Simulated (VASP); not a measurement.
TiBr3:

```
Ti Br
1.0
     7.38507   -0.09208    0.03863
    -3.77228    6.53092   -0.03983
     0.03104   -0.01904    5.96600
Ti Br
2 6
Cartesian
  7.2084 -0.0550 0.3442
  3.5038 6.2508 2.9438
  2.8372 4.6333 1.2802
  1.5699 6.3650 4.5944
  4.6068 4.5631 4.5317
  -0.9243 1.8944 1.4967
  -1.6296 6.4124 1.5389
  1.2612 2.0451 4.1811
```

The cell was built by a generator and needn't be a form met in nature.

* Program: VASP 6.6.1
* Task: relaxation of cell and atoms
* Functional: PBE
* Potentials or basis: VASP PAW PBE potentials, release 64 (Ti_sv, Br)
* Cutoff: 520 eV
* k mesh: 4 × 4 × 4
* Occupations: gaussian, width 0.15 eV
* Spin: no spin polarisation

At the start: pressure 1.9 GPa; volume 35.71 Å³/atom.

Q: Where does the relaxation end?

A: Over 42 steps the energy falls by 227.9 meV/atom and the volume is 35.24 Å³/atom (-1.3 %); space group P1 (No. 1, to 0.05 Å).

Step by step:
```
step  energy change (eV)  largest force (eV/Å)  pressure (GPa)  volume (Å³)
   1              0.0000                5.2383            1.93       285.67
   3             -0.9429                1.6365           -1.90       297.62
   5             -1.4862                1.1423            0.97       275.57
   7             -1.6945                0.6737            0.33       277.26
   9             -1.7523                0.3462           -0.65       282.43
  11             -1.7809                0.4025            0.24       277.80
  13             -1.8080                0.2199            0.10       278.52
  15             -1.8150                0.1473           -0.20       280.11
  17             -1.8183                0.0732            0.05       278.99
  19             -1.8196                0.0528            0.02       279.29
  21             -1.8197                0.0443            0.02       279.34
  23             -1.8203                0.0632            0.04       279.70
  25             -1.8204                0.0714            0.00       279.86
  27             -1.8210                0.0576            0.03       280.20
  29             -1.8213                0.0340            0.05       280.21
  31             -1.8217                0.0550            0.06       280.61
  33             -1.8221                0.0638           -0.04       281.53
  35             -1.8223                0.0640           -0.10       282.43
  37             -1.8228                0.0497           -0.03       281.95
  39             -1.8230                0.0312            0.06       281.79
  41             -1.8230                0.0377            0.03       281.81
  42             -1.8231                0.0190            0.03       281.94
```

Final structure:
```cif
data_structure
_symmetry_space_group_name_H-M 'P 1'
_symmetry_Int_Tables_number 1
_cell_length_a 7.4229
_cell_length_b 7.4037
_cell_length_c 6.0072
_cell_angle_alpha 89.866
_cell_angle_beta 89.298
_cell_angle_gamma 121.337
_cell_volume 281.94
loop_
_atom_site_label
_atom_site_type_symbol
_atom_site_fract_x
_atom_site_fract_y
_atom_site_fract_z
_atom_site_occupancy
Ti1 Ti 0.00340 0.99946 0.01497 1
Ti2 Ti 0.00450 0.00011 0.48612 1
Br1 Br 0.71380 0.70664 0.25711 1
Br2 Br 0.72454 0.99684 0.75456 1
Br3 Br 0.99878 0.71870 0.75182 1
Br4 Br 0.00903 0.28850 0.24920 1
Br5 Br 0.29207 0.00512 0.24644 1
Br6 Br 0.28803 0.28232 0.74558 1
```

The PBE cell relaxation behind this (8 atoms in its input) took 40 min of wall time on 4 MPI ranks of AMD EPYC 7R13 (Zen 3). Launch command: `mpirun -np 4 vasp_std > vasp.out`. The host was shared with other jobs, which can slow a run.

A closer look at the VASP input:

The output of the VASP run above holds a warning:

```
You have a (more or less) 'small supercell' and for smaller cells
it is recommended to use the reciprocal-space projection scheme!
The real-space optimization is not efficient for small cells and it
is also less accurate ...
Therefore, set LREAL=.FALSE. in the INCAR file.
```

LREAL = Auto evaluates the projectors on a real-space grid. That approximation is meant to save time in large cells, and LREAL = .FALSE. avoids its error.

The run was repeated with this line in the INCAR, and nothing else changed:

```
LREAL = .FALSE.
```

The warning no longer appears.

|  | first run | second run |
| --- | --- | --- |
| relaxed volume per atom (Å³) | 35.24 | 35.12 |
| relaxed length of the first cell vector (Å) | 7.423 | 7.441 |
| relaxed length of the second cell vector (Å) | 7.404 | 7.411 |
| relaxed length of the third cell vector (Å) | 6.007 | 6.009 |

Here the values hardly move, which could only be known by checking.

Both runs used VASP 6.6.1, the later one in a build with local bug fixes. The second took 54 min on one core of an Intel Xeon 6975P-C, on a shared host.
